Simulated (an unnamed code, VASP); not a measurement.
# MoP in two plane-wave programs, part 3 of 3

One calculation is typed for both programs; each brings its own data sets. How far apart do they land? The structure shown comes from an earlier run, which isn't shown and may have moved the atoms alone.

VASP 6.6.1 and the unnamed code.

So far: unnamed code: elastic constants, LDA, pair 1; VASP: elastic constants, LDA, pair 1; Differences; the unnamed code: elastic constants, LDA, pair 2; VASP: elastic constants, LDA, pair 2; Comparison.

## 8. The unnamed code: elastic constants, LDA, pair 3

Level of this step: the unnamed code beside VASP: Kohn-Sham DFT, plane waves, LDA (unnamed code).

Elastic constants are differences of stresses under small strains, so they test the stress and the mesh.

The structure shown comes from an earlier run, which isn't shown and may have moved the atoms alone.

Input file input.yaml:

```yaml
crystal:
  lattice:
    - [3.1915924434, 0.0, 0.0]
    - [-1.5957962217, 2.7640001345, 0.0]
    - [0.0, 0.0, 3.1561567153]
  atoms:
    - { symbol: Mo, position: [0.0, 0.0, 0.0] }
    - { symbol: P, position: [0.3333333333, 0.6666666667, 0.5] }
kpoints:
  mp_grid: { grid: [12, 12, 12] }
hamiltonian:
  xc: lda
scf:
  occupations: { method: gaussian, width: 0.1 }
output:
  forces: true
  stress: true
  eigenvalues: true
elastic:
  mode: relaxed_ion
  stencil: two_point
```

The run is started by

```sh
$ dft run input.yaml --threads 4 --pin off --max-ram 8192MiB --backend cpu --events-out ev --progress --plain --runs-dir out
```

Numbers of over 12 decimals in the logs are rounded to 6 here.

Log:

```text
[...]
Crystal: 2 atoms, lattice volume = 27.842 Å³
Basis set: ecut = 420 eV, 551 PW (Γ)
Bands: 14, of which v1, the nominal top of the filled ones, is band 10 counted from 1 (9 counted from 0)
Symmetry: 12 space group operations
[...]
k-points: 133 of 1728 (time reversal used)
[...]
2.000e-3       1.0821       -5570.3845004       4   24318    560   relax 0 steps, max|allowed force component| 2.78e-17 eV/Å
[...]
δ    σ_23 (GPa)             F (eV)   n_scf  n_hpsi   n_pw
    -2.000e-3      -0.3776       -5570.3846239       6   87330    560   relax 2 steps, max|allowed force component| 2.06e-5 eV/Å
     2.000e-3       0.3776       -5570.3846239       6   87280    560   relax 2 steps, max|allowed force component| 2.06e-5 eV/Å
[key lines of the parts left out:]
SCF converged after 9 iterations
Free energy (F): -5570.384690 eV
Fermi energy:    17.639959 eV
P = ⅓ Tr σ = -0.0097 GPa (-0.097 kbar)
```

Wall time 45 s (4 threads of Arm Neoverse V2, shared host); peak memory 0.52 GiB.

## 9. VASP: elastic constants, LDA, pair 3

The same cell, functional (in two slightly different forms), mesh and smearing now go to VASP, with its own data sets.

Input file INCAR:

```
SYSTEM = MoP
PREC = Accurate
ENCUT = 500
EDIFF = 1E-08
NELM = 120
ISMEAR = 0
SIGMA = 0.1
LREAL = .FALSE.
ALGO = Normal
GGA = PW92
NBANDS = 15
LASPH = .TRUE.
LORBIT = 11
LWAVE = .FALSE.
LCHARG = .FALSE.
ISIF = 3
IBRION = 6
NFREE = 2
POTIM = 0.015
NSW = 1
GGA_COMPAT = .FALSE.
KPAR = 2
```

Input file POSCAR:

```
MoP
1.0
    3.1915924434      0.0000000000      0.0000000000
   -1.5957962217      2.7640001345      0.0000000000
    0.0000000000      0.0000000000      3.1561567153
Mo P
1 1
Direct
    0.0000000000      0.0000000000      0.0000000000
    0.3333333333      0.6666666667      0.5000000000
```

Input file KPOINTS:

```
Automatic mesh
0
Gamma
12 12 12
0 0 0
```

The projector-augmented-wave data sets are Mo_sv and P (LDA family, release 64).

The run is started by

```sh
$ mpirun -np 2 vasp_std
```

Log:

```text
[... set-up lines as in an earlier step ...]
 entering main loop
       N       E                     dE             d eps       ncg     rms          rms(c)
DAV:   1     0.123671365260E+03    0.12367E+03   -0.96836E+03  3998   0.118E+03
DAV:   2    -0.180103465983E+02   -0.14168E+03   -0.13850E+03  4823   0.336E+02
DAV:   3    -0.207051414399E+02   -0.26948E+01   -0.26816E+01  4774   0.456E+01
DAV:   4    -0.207177119631E+02   -0.12571E-01   -0.12569E-01  4949   0.354E+00
[...]
DAV:  11    -0.197149332656E+02    0.94180E-06   -0.81960E-06  4270   0.282E-02    0.150E-02
DAV:  12    -0.197149333017E+02   -0.36174E-07   -0.33692E-07  5054   0.494E-03    0.147E-03
DAV:  13    -0.197149332980E+02    0.37808E-08   -0.16668E-08  3768   0.118E-03
   1 F= -.19714933E+02 E0= -.19712712E+02  d E =-.444284E-02
[... from here on, the cycles between the ionic steps are left out ...]
   2 F= -.19708289E+02 E0= -.19705954E+02  d E =-.467101E-02
   3 F= -.19705875E+02 E0= -.19703745E+02  d E =-.425894E-02
  13 F= -.19711256E+02 E0= -.19709035E+02  d E =-.444292E-02
  14 F= -.19713276E+02 E0= -.19711054E+02  d E =-.444457E-02
  15 F= -.19713276E+02 E0= -.19711054E+02  d E =-.444457E-02
  16 F= -.19713279E+02 E0= -.19711058E+02  d E =-.444220E-02
  17 F= -.19713279E+02 E0= -.19711058E+02  d E =-.444220E-02
  18 F= -.19713275E+02 E0= -.19711052E+02  d E =-.444457E-02
  19 F= -.19713275E+02 E0= -.19711052E+02  d E =-.444457E-02
  20 F= -.19713279E+02 E0= -.19711058E+02  d E =-.444221E-02
  21 F= -.19713279E+02 E0= -.19711058E+02  d E =-.444220E-02
 Finite differences progress:
  Degree of freedom:  10/ 10
  Displacement:        2/  2
  Total:              20/ 20
```

From OUTCAR (step 9):

```text
  Total        0.0675069      0.0675069      0.0775012      0.0000000      0.0000000      0.0000000
  in kB        3.8846739      3.8846739      4.4597944      0.0000000      0.0000000      0.0000000
  external PRESSURE =       4.0763808 kB  Pullay stress =       0.0000000 kB

 POSITION                                       TOTAL-FORCE (eV/Angst)
 -----------------------------------------------------------------------------------
      0.00000      0.00000      0.00000         0.000000     -0.000000     -0.220440
     -0.00000      1.84267      1.56308         0.000000      0.000000      0.220440
 -----------------------------------------------------------------------------------
    total drift:                               -0.000000     -0.000000      0.000146

  FREE ENERGIE OF THE ION-ELECTRON SYSTEM (eV)
  ---------------------------------------------------
  free  energy   TOTEN  =       -19.7132793634 eV

  energy  without entropy=      -19.7088371619  energy(sigma->0) =      -19.71105826

[... 3 further parts left out ...]
[key lines of the parts left out:]
E-fermi :  12.2948
```

Levels, forces or a CONTCAR printed for this step are those of its last displaced cell, not of the structure at rest.

## 10. Comparison

Both answers:

```tsv
quantity	unnamed code	VASP	difference
C11 (GPa)	374.5	375.4	-0.23 %
C22 (GPa)	374.5	375.4	-0.23 %
C33 (GPa)	538.9	538.7	+0.03 %
C12 (GPa)	142.1	142.6	-0.35 %
C13 (GPa)	171.4	172.2	-0.43 %
C23 (GPa)	171.4	172.2	-0.43 %
C44 (GPa)	188.8	188.8	-0.02 %
C55 (GPa)	188.8	188.8	-0.02 %
C66 (GPa)	116.2	116.4	-0.15 %
```

## 11. Results

```
difference in C44 (elastic constants, LDA, pair 1) : 19179 %
difference in C12 (elastic constants, LDA, pair 2) : -0.50 %
difference in C13 (elastic constants, LDA, pair 3) : -0.43 %
```

The difference in C44 is 19179 % (elastic constants, LDA, pair 1), beyond the 5 % picked in this series as the mark of a large difference. What causes the difference of the elastic constants, LDA, pair 1 pair stays open here. 1 further pair of this series is not shown here. How closely two codes agree says nothing of how well the functional describes the real material.

## Rerun: too coarse a k mesh for elastic constants

This part doesn't show the input or log of the run discussed here.

The elastic constants of VASP's elastic run of MoP at LDA with a volume of 15.92 Å³ an atom come from the Γ point alone. They are small differences of stresses, which magnify any error of sampling. Where there is no gap, a strain also moves states across the Fermi level, and with few k points each crossing weighs heavily, so the shear constants above all can be far off. VASP doesn't warn of that. The tensor has a negative eigenvalue, which would make the crystal mechanically unstable.

Below, "first run" is VASP's elastic run of MoP at LDA with a volume of 15.92 Å³ an atom, whose input and log are not printed here. The reruns have denser meshes. The cell needs mending first: a single point on a 16×16×14 mesh shows a stress of up to 35.7 GPa on it. It is relaxed there (ISIF = 3; 2 runs), which takes its volume from 15.92 to 13.94 Å³ an atom, and the series runs on that cell. The relaxation frees the cell's shape and the atoms too, within their symmetry. So the new constants are those of the relaxed structure (space group No. 187), which lies 0.199 eV an atom below the first run's on that mesh, and needn't be the material's lowest. Changes from the first run's INCAR to the rerun's:

```diff
+KPAR = 8
```

The rerun's KPOINTS:

```
Automatic mesh
0
Gamma
20 20 18
0 0 0
```

KPAR sets how the ranks divide the work, and VASP may round the number of bands up to suit it. The runs side by side:

| run | k mesh | volume (Å³/atom) | C11 (GPa) | C12 (GPa) | C44 (GPa) | C66 (GPa) |
| --- | --- | --- | --- | --- | --- | --- |
| first run | 1×1×1 | 15.92 | -1151.2 | 1657.7 | -1.6 | -1404.5 |
| the same again | 1×1×1 | 15.92 | -1127.5 | 1634.0 | -1.6 | -1380.8 |
| test | 12×12×10 | 13.94 | 381.1 | 133.2 | 188.1 | 123.9 |
| test | 16×16×14 | 13.94 | 374.5 | 140.2 | 188.3 | 117.2 |
| rerun | 20×20×18 | 13.94 | 377.8 | 137.2 | 188.5 | 120.3 |

The last three rows agree within 7.0 GPa, so the tabulated values have converged to about that. The first run was on 2 MPI ranks of Intel Xeon Platinum 8259CL at 2.50GHz (Skylake/Cascade Lake), shared host. The later ones used another build of VASP 6.6.1, on AMD EPYC (Zen 3, Zen 4 and Zen 5) in virtual machines on shared hosts.

C11 goes from -1151.2 to 377.8 GPa, C12 goes from 1657.7 to 137.2 GPa, C44 goes from -1.6 to 188.5 GPa and C66 goes from -1404.5 to 120.3 GPa. The rerun's tensor is that of a stable crystal, so the instability came from the set-up. The first constants, modes and cell are no properties of MoP. The unnamed code's run of that pair had the same setting and wasn't repeated, so the pair only shows how the two programs differ on such a set-up. The constants that this study has on 9×9×6 are from a coarser mesh than the series needed too, and shouldn't be taken as converged.

[Lines on the potential files, build, host, timing and source positions are cut from VASP's logs without a mark.]

[Logs are printed without paths, hosts, clocks, repeated set-up lines and the standing remarks that a program may print on its own settings, such as how far it seeks lower states.]

[Hosts, paths, dates, database ids (printed as entryN), source tags and the programs' standing remarks are cut or masked in the printed files.]

[VASP runs that did not converge can be left out without a line of their own.]
